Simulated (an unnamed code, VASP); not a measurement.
# Cross-check of SmTa between VASP and the unnamed code

Wanted: the spread between two codes on one cell, functional and k mesh. The cell is invented: As first built, before any earlier steps moved the atoms (in the runner's words): it takes the YZr structure with all of its atoms replaced by other elements, volume scaled by an estimate. It may not be a known or stable phase. The cell is taken from a series of VASP runs on this material, whose earlier steps may have relaxed, scaled or displaced it; both programs get it as it stands.

Program: the unnamed code. Level of theory: plane waves, with VASP 6.6.1 beside it; relaxation of cell and atoms at PBE with D4. Results are calculated unless marked as measured.

In doubt: a part-filled 4f shell, where there is one, can sit in one of many states, so energies may not be the lowest and differences between runs may mislead; derivatives with an open 4f shell can jump between states, which bears on forces and vibrations.

### 1. The structure

The structure is hexagonal, space group P-6m2 (No. 187). The conventional cell has a = 3.074 Å, b = 3.074 Å, c = 5.428 Å, α = 90.00°, β = 90.00°, γ = 120.00°. Ta has 6 Ta at 3.07 Å and 6 Sm at 3.24 Å nearest. Nearest to Sm lie 6 Sm at 3.07 Å and 6 Ta at 3.24 Å. As first built, before any earlier steps moved the atoms (in the runner's words): sites of the YZr structure (space group 187) filled with other elements, volume scaled by an estimate. Farther neighbours are not listed.

As a file:

```cif
data_structure
_symmetry_space_group_name_H-M 'P 1'
_symmetry_Int_Tables_number 1
_cell_length_a 3.0741
_cell_length_b 3.0741
_cell_length_c 5.4278
_cell_angle_alpha 90.000
_cell_angle_beta 90.000
_cell_angle_gamma 120.000
_cell_volume 44.42
loop_
_atom_site_label
_atom_site_type_symbol
_atom_site_fract_x
_atom_site_fract_y
_atom_site_fract_z
_atom_site_occupancy
Ta1 Ta 0.33333 0.66667 0.00000 1
Sm2 Sm 0.66667 0.33333 0.50000 1
```

### 2. The unnamed code: relaxation of cell and atoms, PBE with D4

The unnamed code runs on its default PAW (the set named soft_2) files.

The relaxed volume is the usual yardstick between codes: its relative difference is about their pressure difference at one cell divided by the bulk modulus.

Contents of input.yaml:

```yaml
crystal:
  lattice:
    - [3.0740551692, 0.0, 0.0]
    - [-1.5370275846, 2.662210201, 0.0]
    - [0.0, 0.0, 5.4277549609]
  atoms:
    - { symbol: Ta, position: [0.33333333, 0.66666667, 0.0] }
    - { symbol: Sm, position: [0.66666667, 0.33333333, 0.5], spin: 5.0 }
hamiltonian:
  xc: pbe
  pseudopotentials: { kind: paw }
  dispersion: d4
magnetization:
  spin_polarized: true
kpoints:
  mp_grid: { grid: [7, 7, 4] }
scf:
  occupations: { method: methfessel_paxton, width: 0.2 }
relax:
  f_tol: 0.01
  max_steps: 60
  cell: { stress_tol: 0.05 }
output:
  forces: true
  stress: true
```

Run with:

```sh
> dft run input.yaml --threads 4 --pin off --max-ram 9216MiB --backend cpu --events-out ev --progress --plain --runs-dir out
```

Numbers of over 12 decimals in the logs are rounded to 6 here.

Output:

```text
Warning: where an SCF of this run starts from atoms to list the orders of its open shells, Sm (site 1, from 0) starts with 5.22 μB on its 4f shell, in the place of the 5.00 μB that the deck gives it: an open f shell starts with all that it can hold by Hund's first rule. To start from spheres of the given moment, type scf.initial_density.shell_occupations: []
band count auto-derived: 22 (N_el = 29.0; filled up to band 15; 21 by the electrons, moments and atoms)
Engine: dft, aarch64-unknown-linux-gnu
Pseudopotentials: kind: paw
Pseudopotential: Ta, paw, valence charge 13, recommended cutoff 420 eV (normal), Ta.paw
Pseudopotential: Sm, paw, valence charge 16, recommended cutoff 420 eV (normal), Sm.paw
Functional definition: PBE
  parameter kappa = 0.804
  parameter beta = 0.066725
  exchange = pbe_x(kappa = kappa, mu = beta*pi^2/3)
  correlation = pbe_c(beta = beta)
Crystal: 2 atoms, lattice volume = 44.420 Å³
Basis set: ecut = 420 eV, 859 PW (Γ), exchange–correlation on 48×48×80 points (8 copies of the dense FFT grid, shifted against one another)
Bands: 22, of which v1, the nominal top of the filled ones, is band 15 counted from 1 (14 counted from 0)
Symmetry: 12 space group operations
Space group: P-6m2 (ITA 187), of the structure as read, at distance tolerance 3.5e-5 Å
Magnetic group: BNS 187.209 (UNI 1439), of the structure as read, at distance tolerance 3.5e-5 Å
k-points: 24 of 196 (time reversal used)
Non-local potential: Ta, projectors of the file, l = 0: 3, l = 1: 2, l = 2: 2, l = 3: 1
Non-local potential: Sm, projectors of the file, l = 0: 3, l = 1: 2, l = 2: 2, l = 3: 3
PAW form: soft (Blöchl's): semilocal exchange-correlation on the pseudo side does not see the compensation charge
PAW one-centre angular grid: Ta, 590 points (default); XC on 64 Gauss nodes
PAW one-centre angular grid: Sm, 590 points (default); XC on 64 Gauss nodes
Initial density: superposition of atomic densities (chi_scale 0.1, normalization cell)
Starting moments: Σ|m| = 5 μB on 1 of 2 sites
Initial wavefunctions: pseudopotential atomic-orbital guess
Functional: x = pbe(κ = 0.804, μ = 0.219515), c = pbe(β = 0.066725)
SCF iter   1: F=—  HF=-18176.615217 eV  |F-HF|=—  |Δ(HF+E_count)|=         —  Δρ=3.40e-2 (↑3.40e-2 ↓2.76e-2)  dr2=6.45e0  dr2_m=2.92e-2  M=5.481 μB ∫|m|=5.591 μB  β_m=0.30  ethr=3.10e-3  ⟨swp⟩=5.0  Hψ=4054  notcnv=0
Mixer restart at iter 1: flushing history
preconditioner: auto → Kerker (q_TF=auto, 2.541 Å⁻¹)  [metal: Δε(μ)=0.003 eV  Ē_g=9.262 eV  σ=0.200 eV  W_gap=0.01  n_scr=10 (ndim 8)  ℏωp=24.3 eV  f_vac=0.000  D(μ)=8.36/eV (n_scr^D=136)]
spin=Collinear: Kerker preconditioning applied to the charge; magnetization (m = ρ↑ − ρ↓) channel mixes plain (no charge-response kernel on spin).
SCF iter   2: F=—  HF=-18176.142234 eV  |F-HF|=—  |Δ(HF+E_count)|=   4.73e-1  Δρ=2.12e-2 (↑2.12e-2 ↓1.61e-2)  dr2=1.83e0  dr2_m=1.98e-2  M=5.508 μB ∫|m|=5.677 μB  β_m=0.49  ethr=3.10e-3  ⟨swp⟩=2.0  Hψ=1693  notcnv=0  defer=47
SCF iter   3: F=—  HF=-18176.076913 eV  |F-HF|=—  |Δ(HF+E_count)|=   6.53e-2  Δρ=9.36e-3 (↑9.36e-3 ↓7.15e-3)  dr2=2.95e-2  dr2_m=1.69e-2  M=5.573 μB ∫|m|=5.914 μB  β_m=0.73  ethr=3.10e-3  ⟨swp⟩=2.3  Hψ=1633  notcnv=0  defer=47
SCF iter   4: F=—  HF=-18176.159574 eV  |F-HF|=—  |Δ(HF+E_count)|=   8.27e-2  Δρ=5.77e-3 (↑5.77e-3 ↓3.56e-3)  dr2=9.26e-3  dr2_m=5.80e-3  M=5.603 μB ∫|m|=6.030 μB  β_m=0.87  ethr=1.02e-4  ⟨swp⟩=2.5  Hψ=2195  notcnv=0  defer=45
SCF iter   5: F=—  HF=-18176.215617 eV  |F-HF|=—  |Δ(HF+E_count)|=   5.60e-2  Δρ=6.22e-3 (↑6.22e-3 ↓1.07e-3)  dr2=2.14e-2  dr2_m=4.11e-3  M=5.636 μB ∫|m|=6.178 μB  β_m=0.93  ethr=3.19e-5  ⟨swp⟩=2.0  Hψ=1785  notcnv=0  defer=46
SCF iter   6: F=—  HF=-18176.243067 eV  |F-HF|=—  |Δ(HF+E_count)|=   2.74e-2  Δρ=1.72e-3 (↑1.72e-3 ↓1.44e-3)  dr2=3.57e-3  dr2_m=4.31e-4  M=5.632 μB ∫|m|=6.264 μB  β_m=0.97  ethr=3.19e-5  ⟨swp⟩=2.3  Hψ=2033  notcnv=0  defer=51
SCF iter   7: F=—  HF=-18176.243597 eV  |F-HF|=—  |Δ(HF+E_count)|=   5.31e-4  Δρ=1.07e-3 (↑1.07e-3 ↓5.26e-4)  dr2=5.02e-4  dr2_m=1.68e-4  M=5.628 μB ∫|m|=6.275 μB  β_m=0.98  ethr=1.23e-5  ⟨swp⟩=2.4  Hψ=1823  notcnv=0  defer=51
SCF iter   8: F=—  HF=-18176.244771 eV  |F-HF|=—  |Δ(HF+E_count)|=   1.17e-3  Δρ=1.37e-4 (↑1.37e-4 ↓9.69e-5)  dr2=8.97e-6  dr2_m=3.01e-6  M=5.627 μB ∫|m|=6.304 μB  β_m=0.99  ethr=1.73e-6  ⟨swp⟩=2.1  Hψ=1938  notcnv=0  defer=51
SCF iter   9: F=—  HF=-18176.176624 eV  |F-HF|=—  |Δ(HF+E_count)|=         —  Δρ=1.53e-3 (↑1.53e-3 ↓5.45e-4)  dr2=1.08e-3  dr2_m=3.18e-4  M=5.595 μB ∫|m|=6.326 μB  β_m=0.99  ethr=3.09e-8  ⟨swp⟩=2.2  Hψ=1783  notcnv=0  defer=51
Mixer restart at iter 9: flushing history
iteration 9: the input's own smearing fills from here on; a Gaussian of 0.2 eV has filled iterations ahead of it
SCF iter  10: F=—  HF=-18176.181955 eV  |F-HF|=—  |Δ(HF+E_count)|=   5.33e-3  S|Δr|=    0.00e0  Δρ=1.60e-2 (↑1.60e-2 ↓2.10e-3)  dr2=1.56e-1  dr2_m=2.63e-2  M=5.468 μB ∫|m|=6.235 μB  β_m=0.19  ethr=3.09e-8  ⟨swp⟩=3.0  Hψ=2515  notcnv=0  defer=51  recentre
[...]
SCF iter  14: F=—  HF=-18176.177733 eV  |F-HF|=—  |Δ(HF+E_count)|=   4.37e-4  S|Δr|=    0.00e0  Δρ=1.17e-3 (↑1.17e-3 ↓3.60e-4)  dr2=7.56e-4  dr2_m=1.67e-4  M=5.553 μB ∫|m|=6.326 μB  β_m=0.36  ethr=3.09e-8  ⟨swp⟩=2.8  Hψ=1916  notcnv=0  defer=53
SCF iter  15: F=—  HF=-18176.177769 eV  |F-HF|=—  |Δ(HF+E_count)|=   3.52e-5  S|Δr|=    0.00e0  Δρ=1.48e-4 (↑1.48e-4 ↓1.19e-4)  dr2=5.02e-6  dr2_m=6.02e-6  M=5.552 μB ∫|m|=6.337 μB  β_m=0.54  ethr=3.09e-8  ⟨swp⟩=2.1  Hψ=1795  notcnv=0  defer=53
SCF iter  16: F=—  HF=-18176.177781 eV  |F-HF|=—  |Δ(HF+E_count)|=   1.29e-5  S|Δr|=    0.00e0  Δρ=2.72e-4 (↑2.72e-4 ↓4.10e-5)  dr2=3.93e-5  dr2_m=8.40e-6  M=5.552 μB ∫|m|=6.341 μB  β_m=0.54  ethr=1.73e-8  ⟨swp⟩=2.1  Hψ=1386  notcnv=0  defer=53
SCF iter  17: F=—  HF=-18176.177785 eV  |F-HF|=—  |Δ(HF+E_count)|=   3.12e-6  S|Δr|=    0.00e0  Δρ=4.15e-5 (↑4.15e-5 ↓2.99e-5)  dr2=4.21e-7  dr2_m=4.21e-7  M=5.549 μB ∫|m|=6.342 μB  β_m=0.77  ethr=1.73e-8  ⟨swp⟩=2.0  Hψ=1312  notcnv=0  defer=53
SCF iter  18: F=—  HF=-18176.177786 eV  |F-HF|=—  |Δ(HF+E_count)|=   1.01e-6  S|Δr|=    0.00e0  Δρ=8.51e-5 (↑8.51e-5 ↓1.39e-5)  dr2=4.12e-6  dr2_m=7.50e-7  M=5.547 μB ∫|m|=6.342 μB  β_m=0.77  ethr=1.45e-9  ⟨swp⟩=2.0  Hψ=1651  notcnv=0  defer=53
SCF iter  19: F=—  HF=-18176.177786 eV  |F-HF|=—  |Δ(HF+E_count)|=   6.06e-8  S|Δr|=    0.00e0  Δρ=2.65e-5 (↑2.65e-5 ↓6.21e-6)  dr2=4.35e-7  dr2_m=7.39e-8  M=5.547 μB ∫|m|=6.343 μB  β_m=0.89  ethr=1.45e-9  ⟨swp⟩=1.6  Hψ=1137  notcnv=0  defer=53
SCF iter  20: F=-18176.177786 eV  HF=-18176.177786 eV  |F-HF|=2.14e-8  |Δ(HF+E_count)|=   4.12e-9  S|Δr|=    0.00e0  Δρ=5.69e-6 (↑5.69e-6 ↓1.08e-6)  dr2=1.93e-8  dr2_m=3.30e-9  M=5.547 μB ∫|m|=6.343 μB  ethr=3.45e-10  ⟨swp⟩=3.3  Hψ=3459  notcnv=0
SCF 1 converged in 20 iterations: F = -18176.177786 eV  dr2 = 1.93e-8
  greatest PAW one-centre occupation: 0.999 electrons in one spin orbital (limit 2), on the Ta atom at site 0 (counted from 0), in its partial waves of l = 0
relax step   1: F+E_penalty+E_count = -18176.17778554 eV  Δ(F+E_penalty+E_count) = +0.000e0 eV  max|allowed force component| = 2.313e-17 eV/Å  Δτ_max = 0.0000 Å  P = +0.082 GPa  Ω = 44.420 Å³  (20 SCF iters, dr2 threshold 1.00e-7 eV, accepted)
[...]
relax step   2: F+E_penalty+E_count = -18176.17790139 eV  Δ(F+E_penalty+E_count) = -1.159e-4 eV  max|allowed force component| = 3.238e-17 eV/Å  Δτ_max = 0.0000 Å  P = -0.033 GPa  Ω = 44.490 Å³  energy of the carried Pulay correction = -2.843e-5 eV  (9 SCF iters, dr2 threshold 9.79e-8 eV, accepted)
[...]
relax step   3: F+E_penalty+E_count = -18176.17791560 eV  Δ(F+E_penalty+E_count) = -1.421e-5 eV  max|allowed force component| = 2.313e-17 eV/Å  Δτ_max = 0.0000 Å  P = +0.076 GPa  Ω = 44.434 Å³  energy of the carried Pulay correction = -8.480e-6 eV  (9 SCF iters, dr2 threshold 1.51e-8 eV, rejected (line search))
[...]
relax step   4: F+E_penalty+E_count = -18176.17791326 eV  Δ(F+E_penalty+E_count) = -1.187e-5 eV  max|allowed force component| = 2.313e-17 eV/Å  Δτ_max = 0.0000 Å  P = -0.000 GPa  Ω = 44.474 Å³  energy of the carried Pulay correction = -2.299e-5 eV  (11 SCF iters, accepted)
[...]
relax step   5: F+E_penalty+E_count = -18176.17793082 eV  Δ(F+E_penalty+E_count) = -1.756e-5 eV  max|allowed force component| = 2.313e-17 eV/Å  Δτ_max = 0.0000 Å  P = +0.000 GPa  Ω = 44.474 Å³  stress off target by 6.97e-4 GPa  SCF on the basis re-selected at this cell (its energy is not comparable with the rows above)  (7 SCF iters)
basis re-selected at this cell: Δ(F+E_penalty+E_count) = -1.756e-5 eV, ΔP = +0.000 GPa vs the last step (what re-selecting the basis moved, of the pressure what is left beyond the Pulay correction that the steps carried, after the strain that the cell walked since its last selection, with what the two solves' SCF thresholds leave and, on support functions, any second-order correction that the steps lacked; it is no m [...]
SCF converged after 7 iterations
Stability not checked: this state was not tested for a lower state beside it, because cold or Methfessel-Paxton smearing, or corrected tetrahedra, fill the levels in a way that the test cannot read (fill_not_monotonic; see scf.lower_state_search)
Magnetization: 5.5377 μB (17.2689 up, 11.7311 down)
Absolute magnetization: 6.3440 μB (∫|ρ↑−ρ↓|, with the PAW one-centre terms)
Spin contamination: 0.3594 ħ² per cell (⟨S²⟩ above its minimum at these occupations)
Per-site moments (μB) at R_I (Å): [(-0.320599, 1.270369), (5.664816, 1.270369)]
Free energy (F): -18176.177931 eV
Harris-Foulkes:  -18176.177931 eV  (|F-HF|=7.28e-12)
Internal energy: -18176.169265 eV  (E = F + TS)
E sigma→0 (E₀):  -18176.175764 eV
Entropy (-TS):   -0.008666 eV (-4.333 meV/atom)
Fermi energy:    16.689062 eV
--- Per-component energies (eV) ---
  E_band       = -59.981703
  E_kinetic    = 708.062421
  E_local      = -1861.799395  (includes V_loc(G=0)·N_el)
  E_nonlocal   = 405.242512
  E_hartree    = 705.183430
  E_xc         = -397.785260
  E_vxc        = -400.728911  (∫ρ·V_xc dr)
  E_paw        = -14616.789707  (= ΣΔE_a)
  E_vpaw       = -321.125180  (= ΣTr[D̂ρ^β])
  E_aug_tail   = 0.000146  (compensation charges beyond the density's cutoff)
  E_ewald      = -3117.648851
  E_disp       = -0.634561  (pairwise vdW)
  E_smearing   = -0.008666  (= −TS)
  E_closure    = 0.000000  (closes the sum)
  Σ components = -18176.177931   (vs F -18176.177931, Δ=0.00e0)
--- Forces (eV/Å), atoms counted from 1 ---
  atom   1  Ta     0.00000000    -0.00000000     0.00000000
  atom   2  Sm     0.00000000     0.00000000     0.00000000
  max |Σ_I F_I| component: 2.78e-17 eV/Å
--- Stress (GPa, compression-positive) ---
        0.000354       0.000000       0.000000
        0.000000       0.000354       0.000000
        0.000000       0.000000      -0.000697
  P = ⅓ Tr σ = 0.0000 GPa (0.000 kbar)
--- Relaxed structure (4 steps of the walk, 3 accepted, 1 SCFs on fresh bases) ---
  F+E_penalty+E_count = -18176.17793082 eV   max|allowed force component| = 2.313e-17 eV/Å   (the final SCF, on the basis selected at the relaxed cell)
  cell:  # Å, volume = 44.4738 Å³
    - [3.079683, 0.0, 0.0]
    - [-1.539842, 2.667084, 0.0]
    - [0.0, 0.0, 5.414536]
  atoms:
    - { symbol: Ta, position: [0.333333, 0.666667, 0.0] }
    - { symbol: Sm, position: [0.666667, 0.333333, 0.5] }
```

Elapsed: 10 s, on 4 threads of Arm Neoverse V1, shared host; peak memory 0.38 GiB; 36 s of CPU time.

### Going back: LASPH was left off

The run discussed here is shown in a later part, not in this one.

The input of VASP's cell relaxation of SmTa at PBE with D4 with 22.21 Å³ of cell an atom doesn't set LASPH, which is off by default. Inside the PAW spheres, exchange and correlation then miss part of what the density's non-spherical shape contributes. That usually matters most for d and f shells, such as those of Ta and Sm, and VASP doesn't warn of it.

The rerun turns LASPH on. Its thresholds are tighter too, and the first input is also run with tightened thresholds, to tell their effect from the setting's. Changes to INCAR:

```diff
-EDIFF = 1E-06
+EDIFF = 1E-08
-NELM = 100
+NELM = 300
-NSW = 60
+NSW = 200
-EDIFFG = -0.01
+EDIFFG = -0.0035
+KPAR = 2
+LASPH = .TRUE.
```

KPAR shares the k points among the ranks. The runs side by side:

| run | LASPH | lattice constant a (Å) |
| --- | --- | --- |
| first run | off | 3.067 |
| tighter thresholds | off | 3.068 |
| rerun | on | 3.078 |

The first run was on 1 MPI rank of AMD EPYC 7R43 (Zen 3), shared host. The new runs used another build of VASP 6.6.1, on 2 MPI ranks of AMD EPYC (Zen 4) in a virtual machine, shared host.

The lattice constant a goes from 3.067 to 3.078 Å (+0.3 %). An open f shell has many self-consistent states close together, and a small change of settings can tip a run from one into another. So part of these changes can be a change of state, and no run here is shown to hold the lowest.

[end of part 1 of 2]

[Lines on the potential files, build, host, timing and source positions are cut from VASP's logs without a mark.]

[Logs are printed without paths, hosts, clocks, repeated set-up lines and the standing remarks that a program may print on its own settings, such as how far it seeks lower states.]

[Hosts, paths, dates, database ids (printed as entryN), source tags and the programs' standing remarks are cut or masked in the printed files.]
